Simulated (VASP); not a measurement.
Crystal: SbW2.

```
Sb W
1.0
     0.00000    3.16345    3.16345
     3.16345    0.00000    3.16345
     3.16345    3.16345    0.00000
Sb W
1 2
Cartesian
  3.1634 3.1634 3.1634
  1.5817 1.5817 1.5817
  4.7452 4.7452 4.7452
```

The cell was built by a generator and needn't be a form met in nature.

The cell isn't the ideal one: random cell by space group and Wyckoff sites (Fm-3m, No. 225).

```yaml
Program: VASP 6.6.1
Task: relaxation of cell and atoms
Functional: PBE
Potentials_or_basis: VASP PAW PBE potentials, release 64 (Sb, W_sv)
Cutoff: 600 eV
k_mesh: 6 × 6 × 6
Occupations: gaussian, width 0.1 eV
Spin: no spin polarisation
```

At the start: pressure -4.6 GPa; volume 21.11 Å³/atom.

Q: How do energy, volume and symmetry change on relaxing?

A: Over 3 steps the energy falls by 9.1 meV/atom and the volume is 20.51 Å³/atom (-2.8 %); space group Fm-3m (No. 225, to 0.05 Å).

The path:
```tsv
step	energy change (eV)	largest force (eV/Å)	pressure (GPa)	volume (Å³)
1	0.0000	0.0000	-4.65	63.32
2	0.1006	0.0000	11.96	57.87
3	-0.0272	0.0000	-0.10	61.53
```

Final structure:
```
Sb W
1.0
     0.00000    3.13346    3.13346
     3.13346    0.00000    3.13346
     3.13346    3.13346    0.00000
Sb W
1 2
Direct
  0.50000 0.50000 0.50000
  0.25000 0.25000 0.25000
  0.75000 0.75000 0.75000
```

Run time: the PBE cell relaxation behind this (3 atoms in its input) took 96 s on one MPI rank of Intel Xeon Platinum 8559C (Emerald Rapids). Command: `mpirun -np 1 vasp_std > vasp.out`. The host was shared with other jobs, which can slow a run.

A closer look at the VASP input:

The output of the VASP run above holds a warning:

```
Your highest band is occupied at some k-points! Unless you are
performing a calculation for an insulator or semiconductor, without
unoccupied bands, you have included TOO FEW BANDS!! Please increase
the parameter NBANDS in file INCAR to ensure that the highest band
is unoccupied at all k-points. It is always recommended to include
a few unoccupied bands to accelerate the convergence of
molecular-dynamics runs (even for insulators or semiconductors),
since the presence of unoccupied bands improves wavefunction
prediction and helps to suppress 'band-crossings'.
```

With 20 bands the highest one wasn't always empty. A run without an empty band can't tell whether further states should be occupied, and if they should, its results are off.

So the calculation was run again with this line in the INCAR, and nothing else changed:

```
NBANDS = 28
```

The warning no longer appears.

|  | first run | second run |
| --- | --- | --- |
| relaxed volume per atom (Å³) | 20.51 | 20.51 |

Here the values hardly move, which could only be known by checking.

Both runs used VASP 6.6.1, the later one in a build with local bug fixes. The second took 45 s on one core of an Intel Xeon 6975P-C, on a shared host.
